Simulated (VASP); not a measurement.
# K2MnS2: magnetic moments, functional by functional, part 2 of 2

Aim: the magnetic moments of K2MnS2 at several levels of theory. The starting structure is a measured crystal structure from the Crystallography Open Database. The reference starts from antiferromagnetic moments, in one pattern that fits into this cell.

VASP 6.6.1.

Results so far: PBEsol 4.00 μB on Mn; LDA 3.88 μB on Mn.

## Step 4: Run with PBE

Level of this step: PBE, spin-polarised from an antiferromagnetic start; plane waves and PAW (Mn_pv, K_sv, S) (VASP).

PBE, the usual starting point, adds the gradient of the density.

INCAR reads:

```
SYSTEM = K2MnS2
PREC = Accurate
ENCUT = 400
EDIFF = 1E-06
NELM = 150
ISMEAR = 1
SIGMA = 0.15
LREAL = .FALSE.
ALGO = Normal
GGA = PE
NBANDS = 58
ISPIN = 2
MAGMOM = 4 -4 0 0 0 0 0 0 0 0
LMAXMIX = 4
LORBIT = 11
LWAVE = .FALSE.
LCHARG = .FALSE.
KPAR = 8
```

POSCAR reads:

```
K2MnS2
1.0
   -3.4660000000      6.3180000000      3.0895000000
    3.4660000000     -6.3180000000      3.0895000000
    3.4660000000      6.3180000000     -3.0895000000
Mn K S
2 4 4
Direct
    0.7500000000      0.7500000000      0.0000000000
    0.2500000000      0.2500000000      0.0000000000
    0.6478000000      0.1550000000      0.8028000000
    0.3522000000      0.8450000000      0.1972000000
    0.8522000000      0.6550000000      0.5072000000
    0.1478000000      0.3450000000      0.4928000000
    0.3965000000      0.3047000000      0.7012000000
    0.6035000000      0.6953000000      0.2988000000
    0.1035000000      0.8047000000      0.9082000000
    0.8965000000      0.1953000000      0.0918000000
```

KPOINTS reads:

```
Automatic mesh
0
Gamma
6 6 6
0 0 0
```

The projector-augmented-wave data sets are Mn_pv, K_sv and S (PBE family, release 64).

Started as:

```
> mpirun -np 8 vasp_std
```

What it wrote:

```text
[banner, memory and clock lines left out]
running    8 mpi-ranks, on    1 nodes
[...]
[... a notice as in an earlier step ...]

 LDA part: xc-table for (Slater+PW92), standard interpolation
 POSCAR, INCAR and KPOINTS ok, starting setup
[...]
entering main loop
       N       E                     dE             d eps       ncg     rms          rms(c)
DAV:   1     0.667832570193E+03    0.66783E+03   -0.37353E+04 11920   0.115E+03
DAV:   2     0.866238992704E+01   -0.65917E+03   -0.63309E+03 11920   0.350E+02
DAV:   3    -0.513521207168E+02   -0.60015E+02   -0.59573E+02 15768   0.996E+01
DAV:   4    -0.533173637482E+02   -0.19652E+01   -0.19558E+01 14072   0.169E+01
[...]
DAV:  16    -0.490277270672E+02   -0.83361E-05   -0.10117E-05 11544   0.155E-02    0.902E-03
DAV:  17    -0.490277286422E+02   -0.15750E-05   -0.35971E-06 10136   0.874E-03    0.338E-03
DAV:  18    -0.490277286844E+02   -0.42270E-07   -0.65771E-07  7872   0.432E-03
   1 F= -.49027729E+02 E0= -.49033759E+02  d E =0.180898E-01  mag=    -0.0000
```

The job ended after 5.4 min (8 MPI ranks of AMD EPYC 7R43, shared host; peak memory 7.7 GiB; 43 min of CPU time).

From OUTCAR (step 4):

```text
  Total       -0.7288367     -0.7043012     -2.7266835      0.0000000      0.0000000      0.0000000
  in kB       -4.3150360     -4.1697750    -16.1431746      0.0000000      0.0000000      0.0000000
  external PRESSURE =      -8.2093285 kB  Pullay stress =       0.0000000 kB

 POSITION                                       TOTAL-FORCE (eV/Angst)
 -----------------------------------------------------------------------------------
      0.00000      0.00000      4.63425         0.000000     -0.000000     -0.000000
      0.00000      0.00000      1.54475         0.000000     -0.000000     -0.000000
      1.07446      8.18560      0.00000         0.035537     -0.037377      0.000000
      2.39154     -1.86760      3.08950        -0.035537      0.037377     -0.000000
      1.07446      4.45040      3.08950         0.035537      0.037377     -0.000000
      2.39154      1.86760     -0.00000        -0.035537     -0.037377      0.000000
      2.11218      5.01017     -0.00000         0.262202      0.280991      0.000000
      1.35382      1.30783      3.08950        -0.262202     -0.280991     -0.000000
      5.57818      1.30783     -0.00000         0.262202     -0.280991     -0.000000
     -2.11218      5.01017      3.08950        -0.262202      0.280991      0.000000
 -----------------------------------------------------------------------------------
    total drift:                                0.000000     -0.000000      0.000000

  FREE ENERGIE OF THE ION-ELECTRON SYSTEM (eV)
  ---------------------------------------------------
  free  energy   TOTEN  =       -49.0277286844 eV

  energy  without entropy=      -49.0458184978  energy(sigma->0) =      -49.03375862

 magnetization (x)
# of ion       s       p       d       tot
------------------------------------------
    1        0.031   0.051   3.940   4.022
    2       -0.031  -0.051  -3.940  -4.022
    3        0.000   0.000   0.000   0.000
    4        0.000   0.000   0.000   0.000
    5        0.000   0.000   0.000   0.000
    6        0.000   0.000   0.000   0.000
    7        0.000   0.000   0.000   0.000
    8        0.000   0.000   0.000   0.000
    9        0.000   0.000   0.000   0.000
   10        0.000   0.000   0.000   0.000
--------------------------------------------------
tot          0.000   0.000   0.000   0.000

[... 2 parts as in an earlier step ...]

[... 1 further part left out ...]
[key lines of the parts left out:]
E-fermi :   1.7742
```

PBE: the moments inside the Mn spheres have a mean size of 4.02 μB, and the cell carries 0.00 μB, with a gap of 2.13 eV on the mesh.

## Step 5: Run with r2SCAN

r2SCAN adds the kinetic-energy density, costs more than a GGA and is run with LASPH.

INCAR: that of step 4 with these lines changed.

```diff
@@ -9,3 +9,4 @@
 ALGO = Normal
-GGA = PE
+METAGGA = R2SCAN
+LASPH = .TRUE.
 NBANDS = 58
```

POSCAR is that of step 4.

KPOINTS is that of step 4.

Started as:

```
> mpirun -np 8 vasp_std
```

What it wrote:

```text
[banner, memory and clock lines left out]
running    8 mpi-ranks, on    1 nodes
[...]
[... a notice as in an earlier step ...]

 [... a notice as in an earlier step ...]

 LDA part: xc-table for (None), standard interpolation
 POSCAR, INCAR and KPOINTS ok, starting setup
[...]
entering main loop
       N       E                     dE             d eps       ncg     rms          rms(c)
DAV:   1     0.618651200329E+03    0.61865E+03   -0.38132E+04 11872   0.118E+03
DAV:   2    -0.547657857959E+02   -0.67342E+03   -0.64752E+03 11766   0.363E+02
DAV:   3    -0.119035743352E+03   -0.64270E+02   -0.63783E+02 16232   0.106E+02
DAV:   4    -0.121430603200E+03   -0.23949E+01   -0.23766E+01 14928   0.186E+01
[...]
DAV:  18    -0.992018830406E+02    0.69024E-05   -0.20918E-06  9936   0.550E-03    0.397E-03
DAV:  19    -0.992018794168E+02    0.36238E-05   -0.27093E-07  7648   0.239E-03    0.971E-04
DAV:  20    -0.992018794046E+02    0.12140E-07   -0.66193E-08  6376   0.126E-03
   1 F= -.99201879E+02 E0= -.99207481E+02  d E =0.168035E-01  mag=     0.0000
```

The job ended after 21 min (8 MPI ranks; peak memory 8.2 GiB).

From OUTCAR (step 5):

```text
  Total       -1.0197330     -0.8701017     -1.9255106     -0.0000000      0.0000000      0.0000000
  in kB       -6.0372712     -5.1513874    -11.3998759     -0.0000000      0.0000000      0.0000000
  external PRESSURE =      -7.5295115 kB  Pullay stress =       0.0000000 kB

 POSITION                                       TOTAL-FORCE (eV/Angst)
 -----------------------------------------------------------------------------------
      0.00000      0.00000      4.63425        -0.000000      0.000000     -0.000000
      0.00000      0.00000      1.54475         0.000000      0.000000     -0.000000
      1.07446      8.18560      0.00000         0.029019     -0.036868     -0.000000
      2.39154     -1.86760      3.08950        -0.029019      0.036868     -0.000000
      1.07446      4.45040      3.08950         0.029019      0.036868     -0.000000
      2.39154      1.86760     -0.00000        -0.029019     -0.036868     -0.000000
      2.11218      5.01017     -0.00000         0.128687      0.158657      0.000000
      1.35382      1.30783      3.08950        -0.128687     -0.158657     -0.000000
      5.57818      1.30783     -0.00000         0.128687     -0.158657      0.000000
     -2.11218      5.01017      3.08950        -0.128687      0.158657      0.000000
 -----------------------------------------------------------------------------------
    total drift:                                0.000000     -0.000000      0.000000

  FREE ENERGIE OF THE ION-ELECTRON SYSTEM (eV)
  ---------------------------------------------------
  free  energy   TOTEN  =       -99.2018794046 eV

  energy  without entropy=      -99.2186828727  energy(sigma->0) =      -99.20748056

 magnetization (x)
# of ion       s       p       d       tot
------------------------------------------
    1        0.033   0.053   4.156   4.241
    2       -0.033  -0.053  -4.156  -4.241
    3        0.000   0.000   0.000   0.000
    4        0.000   0.000   0.000   0.000
    5        0.000   0.000   0.000   0.000
    6        0.000   0.000   0.000   0.000
    7        0.000   0.000   0.000   0.000
    8        0.000   0.000   0.000   0.000
    9        0.000   0.000   0.000   0.000
   10        0.000   0.000   0.000   0.000
--------------------------------------------------
tot          0.000   0.000   0.000   0.000

[... 2 parts as in an earlier step ...]

[... 1 further part left out ...]
[key lines of the parts left out:]
E-fermi :   1.3838
```

r2SCAN: the moments inside the Mn spheres have a mean size of 4.24 μB, and the cell carries 0.00 μB, with a gap of 2.83 eV on the mesh.

## Step 6: Run with PBEsol from a ferromagnetic start

INCAR: that of step 5 with these lines changed.

```diff
@@ -9,7 +9,6 @@
 ALGO = Normal
-METAGGA = R2SCAN
-LASPH = .TRUE.
+GGA = PS
 NBANDS = 58
 ISPIN = 2
-MAGMOM = 4 -4 0 0 0 0 0 0 0 0
+MAGMOM = 4 4 0 0 0 0 0 0 0 0
 LMAXMIX = 4
```

POSCAR is that of step 5.

KPOINTS is that of step 5.

Started as:

```
> mpirun -np 8 vasp_std
```

What it wrote:

```text
[banner, memory and clock lines left out]
running    8 mpi-ranks, on    1 nodes
[...]
[... a notice as in an earlier step ...]

 [... a notice as in an earlier step ...]

 LDA part: xc-table for (Slater+PW92), standard interpolation
 POSCAR, INCAR and KPOINTS ok, starting setup
[...]
entering main loop
       N       E                     dE             d eps       ncg     rms          rms(c)
DAV:   1     0.662277914195E+03    0.66228E+03   -0.37179E+04 11960   0.115E+03
DAV:   2     0.617268748883E+01   -0.65611E+03   -0.62938E+03 11858   0.349E+02
DAV:   3    -0.528266094379E+02   -0.58999E+02   -0.58462E+02 16000   0.984E+01
DAV:   4    -0.547868976896E+02   -0.19603E+01   -0.19502E+01 14416   0.167E+01
[...]
DAV:  16    -0.507699929627E+02   -0.39325E-05   -0.55300E-06 10960   0.975E-03    0.698E-03
DAV:  17    -0.507699940237E+02   -0.10610E-05   -0.14408E-06  9296   0.448E-03    0.234E-03
DAV:  18    -0.507699942348E+02   -0.21104E-06   -0.22036E-07  7528   0.208E-03
   1 F= -.50769994E+02 E0= -.50772383E+02  d E =0.716747E-02  mag=    10.0000
```

It took 5.4 min on 8 MPI ranks; peak memory 7.6 GiB; 43 min of CPU time.

OUTCAR, selected parts (step 6):

```text
  Total       -2.2249969     -2.3039016     -1.8932524      0.0000000      0.0000000      0.0000000
  in kB      -13.1729676    -13.6401185    -11.2088929      0.0000000      0.0000000      0.0000000
  external PRESSURE =     -12.6739930 kB  Pullay stress =       0.0000000 kB

 POSITION                                       TOTAL-FORCE (eV/Angst)
 -----------------------------------------------------------------------------------
      0.00000      0.00000      4.63425        -0.000000      0.000000      0.000000
      0.00000      0.00000      1.54475        -0.000000      0.000000      0.000000
      1.07446      8.18560      0.00000         0.057315     -0.051113      0.000000
      2.39154     -1.86760      3.08950        -0.057315      0.051113      0.000000
      1.07446      4.45040      3.08950         0.057315      0.051113      0.000000
      2.39154      1.86760     -0.00000        -0.057315     -0.051113     -0.000000
      2.11218      5.01017     -0.00000         0.186353      0.216435      0.000000
      1.35382      1.30783      3.08950        -0.186353     -0.216435     -0.000000
      5.57818      1.30783     -0.00000         0.186353     -0.216435     -0.000000
     -2.11218      5.01017      3.08950        -0.186353      0.216435     -0.000000
 -----------------------------------------------------------------------------------
    total drift:                                0.000000     -0.000000      0.000000

  FREE ENERGIE OF THE ION-ELECTRON SYSTEM (eV)
  ---------------------------------------------------
  free  energy   TOTEN  =       -50.7699942348 eV

  energy  without entropy=      -50.7771617062  energy(sigma->0) =      -50.77238339

 magnetization (x)
# of ion       s       p       d       tot
------------------------------------------
    1        0.033   0.051   4.105   4.189
    2        0.033   0.051   4.105   4.189
    3        0.002   0.004   0.006   0.011
    4        0.002   0.004   0.006   0.011
    5        0.002   0.004   0.006   0.011
    6        0.002   0.004   0.006   0.011
    7        0.005   0.078   0.000   0.083
    8        0.005   0.078   0.000   0.083
    9        0.005   0.078   0.000   0.083
   10        0.005   0.078   0.000   0.083
--------------------------------------------------
tot          0.093   0.428   8.234   8.755

[... 2 parts as in an earlier step ...]

[... 1 further part left out ...]
[key lines of the parts left out:]
E-fermi :   2.1022
```

PBEsol from a ferromagnetic start: the moments inside the Mn spheres have a mean size of 4.19 μB, and the cell carries 10.00 μB, with no gap. Against the antiferromagnetic start the energy is +60.0 meV an atom.

## Step 7: All runs side by side

| run | mean size of the moment on Mn (μB) | cell (μB) | gap on the mesh (eV) | core minutes |
| --- | --- | --- | --- | --- |
| PBEsol | 4.0 | 0.0 | 2.02 | 44.9 |
| LDA | 3.88 | 0.0 | 1.74 | 39.6 |
| PBE | 4.02 | 0.0 | 2.13 | 42.8 |
| r2SCAN | 4.24 | 0.0 | 2.83 | 169.0 |
| PBEsol from a ferromagnetic start | 4.19 | 10.0 | none | 43.3 |

Core minutes are wall time times ranks of the run shown, on a shared host.

## Step 8: What came out

- mean size of the moment on Mn, PBEsol: 4.00 μB
- mean size of the moment on Mn, LDA: 3.88 μB
- mean size of the moment on Mn, PBE: 4.02 μB
- mean size of the moment on Mn, r2SCAN: 4.24 μB
- mean size of the moment on Mn, PBEsol from a ferromagnetic start: 4.19 μB

From the same magnetic start, the Mn moment of K2MnS2 lies between 3.88 μB (LDA) and 4.24 μB (r2SCAN). With PBEsol the antiferromagnetic start ends lower, by 60.0 meV an atom. LASPH is on in some of these runs and off in others, which adds a little to the differences. Orbital moments aren't included. Experiment finds antiferromagnetic order in this phase at low temperature (arxiv:1905.03318), which need not be an order tried here. Moments are counted inside the PAW spheres, so the part between the atoms is missing from them. The magnetic order was set by hand and not searched for; longer or canted orders weren't tried. The orders are compared on one fixed geometry, and relaxing each could change the distance or its sign. Further runs on this material are not shown.

## Rerun: a metal's smearing on a cell with a gap

The input of the single point in step 5 has Methfessel-Paxton smearing (ISMEAR = 1) with a width of 0.15 eV, which is meant for metals. Its occupations overshoot, going below zero and above one, so in a cell with a gap it can move charge between the band edges and put the Fermi level inside a band.

The rerun has a narrow Gaussian smearing. Changes to INCAR:

```diff
-ISMEAR = 1
+ISMEAR = 0
-SIGMA = 0.15
+SIGMA = 0.01
-KPAR = 8
+KPAR = 16
```

KPAR shares the k points among the ranks. Started by `mpirun -np 16 vasp_std`, it ends with:

```text
DAV:  18    -0.992106341518E+02    0.74736E-05   -0.20335E-06 10112   0.541E-03    0.368E-03
DAV:  19    -0.992106308921E+02    0.32597E-05   -0.24668E-07  7568   0.227E-03    0.899E-04
DAV:  20    -0.992106308904E+02    0.16571E-08   -0.61263E-08  6368   0.121E-03
   1 F= -.99210631E+02 E0= -.99210631E+02  d E =-.374816E-37  mag=     0.0000
```

The runs of the test:

| run | ISMEAR | SIGMA (eV) | energy (eV) | gap (eV) | pressure (GPa) | largest force (eV/Å) | wall time |
| --- | --- | --- | --- | --- | --- | --- | --- |
| first run | 1 | 0.15 | -99.2075 | 2.830 | -0.75 | 0.204 | 21 min |
| the same again | 1 | 0.15 | -99.2075 | 2.830 | -0.75 | 0.204 | 5.2 min |
| test | 0 | 0.02 | -99.2106 | 2.833 | -0.75 | 0.199 | 5.2 min |
| rerun | 0 | 0.01 | -99.2106 | 2.833 | -0.75 | 0.199 | 5 min |

The last step of the series changes these results by at most 0.0001 eV, 0.01 GPa and 0.001 eV/Å, which is about how well the rerun is converged in this setting. The first run was on 8 MPI ranks of AMD EPYC 7R43 (Zen 3), shared host. The new runs used another build of VASP 6.6.1, on 16 MPI ranks of AMD EPYC (Zen 5) in a virtual machine, shared host.

Other runs of this study shared this setting, and were rerun too:

| run | quantity | first | rerun | wall time, on various hosts |
| --- | --- | --- | --- | --- |
| LDA single point | gap (eV) | 1.738 | 1.734 | 5 min (8 ranks) → 5 min (8 ranks) |
|  | largest atomic moment (μB) | 3.877 | 3.875 |  |

The energy goes from -99.2075 to -99.2106 eV and the largest force goes from 0.204 to 0.199 eV/Å (-2.5 %). Single force components change by up to 0.013 eV/Å. The other numbers above are still those of the first settings.

## Rerun: a metal's smearing on a cell with a gap and LASPH was left off

The input of the single point in step 6 has Methfessel-Paxton smearing (ISMEAR = 1) with a width of 0.15 eV, which is meant for metals. Its occupations overshoot, going below zero and above one, so in a cell with a gap it can move charge between the band edges and put the Fermi level inside a band. That happened here, so the run was taken for a metal, although its levels hold a gap.

The input of the same run doesn't set LASPH, which is off by default. Inside the PAW spheres, exchange and correlation then miss part of what the density's non-spherical shape contributes. That usually matters most for d and f shells, such as those of Mn, and VASP doesn't warn of it.

The rerun has a narrow Gaussian smearing and turns LASPH on. Changes to INCAR:

```diff
-ISMEAR = 1
+ISMEAR = 0
-SIGMA = 0.15
+SIGMA = 0.01
+LASPH = .TRUE.
```

Started by `mpirun -np 8 vasp_std`, it ends with:

```text
DAV:  16    -0.507793196057E+02   -0.42875E-05   -0.62261E-06 11352   0.102E-02    0.723E-03
DAV:  17    -0.507793206252E+02   -0.10195E-05   -0.14204E-06  9280   0.445E-03    0.247E-03
DAV:  18    -0.507793208313E+02   -0.20611E-06   -0.21541E-07  7536   0.213E-03
   1 F= -.50779321E+02 E0= -.50779321E+02  d E =-.438356E-32  mag=    10.0000
```

The runs side by side:

| run | ISMEAR | SIGMA (eV) | LASPH | gap (eV) | pressure (GPa) | moment of the cell (μB) | largest atomic moment (μB) | wall time |
| --- | --- | --- | --- | --- | --- | --- | --- | --- |
| first run | 1 | 0.15 | off | 0.000 | -1.27 | 10.000 | 4.189 | 5.4 min |
| test | 0 | 0.02 | on | 0.849 | -1.27 | 10.000 | 4.188 | 3.2 min |
| rerun | 0 | 0.01 | on | 0.849 | -1.27 | 10.000 | 4.188 | 3.5 min |

The last two rows agree within 0.001 eV, 0.01 GPa and 0.001 μB, so these results are converged in these settings to about that. The first run was on 8 MPI ranks of AMD EPYC 7R43 (Zen 3), shared host. The new runs used another build of VASP 6.6.1, on 8 MPI ranks of AMD EPYC (Zen 4) in a virtual machine, shared host.

Other runs of this study shared this setting, and were rerun too:

| run | quantity | first | rerun | wall time, on various hosts |
| --- | --- | --- | --- | --- |
| PBEsol single point, 6×6×6 mesh, ENCUT 400 eV, MAGMOM 4 -4 0 0 0 0 0 0 0 0 | gap (eV) | 2.019 | 2.019 | 5.6 min (8 ranks) → 5.2 min (8 ranks) |
|  | largest atomic moment (μB) | 3.997 | 3.995 |  |
| PBE single point, 6×6×6 mesh, ENCUT 400 eV, MAGMOM 4 -4 0 0 0 0 0 0 0 0 (step 4) | gap (eV) | 2.129 | 2.135 | 5.4 min (8 ranks) → 3 min (8 ranks) |
|  | largest atomic moment (μB) | 4.022 | 4.019 |  |
| PBEsol single point, 4×4×4 mesh, ENCUT 400 eV, MAGMOM 4 -4 0 0 0 0 0 0 0 0 | gap (eV) | 2.025 | 2.025 | 3.6 min (8 ranks) → 3.4 min (8 ranks) |
|  | largest atomic moment (μB) | 3.997 | 3.995 |  |
| PBEsol single point, 10×10×10 mesh, ENCUT 400 eV, MAGMOM 4 -4 0 0 0 0 0 0 0 0 | largest atomic moment (μB) | 3.997 | 3.995 | 23 min (8 ranks) → 9.1 min (16 ranks) |
| PBEsol single point, 6×6×6 mesh, ENCUT 550 eV, MAGMOM 4 -4 0 0 0 0 0 0 0 0 | gap (eV) | 2.020 | 2.020 | 7.2 min (8 ranks) → 5.6 min (8 ranks) |
|  | largest atomic moment (μB) | 3.997 | 3.995 |  |

These results rest on several runs, and are worked out again with the rerun of each one that had the fault:

| result | first | from the reruns | change |
| --- | --- | --- | --- |
| energy of the parallel start less the antiparallel one, PBEsol (meV/atom) | 60.0 | 60.3 | +0.3 |

So the cell isn't a metal: with the narrow smearing the Fermi level lies in a gap of 0.849 eV. These values supersede the first ones. Other numbers and conclusions above still rest on the first settings, and may be off too.

[Lines on the potential files, build, host, timing and source positions are cut from VASP's logs without a mark.]

[Logs are printed without paths, hosts, clocks, repeated set-up lines and the standing remarks that a program may print on its own settings, such as how far it seeks lower states.]

[Hosts, paths, dates, database ids (printed as entryN), source tags and the programs' standing remarks are cut or masked in the printed files.]
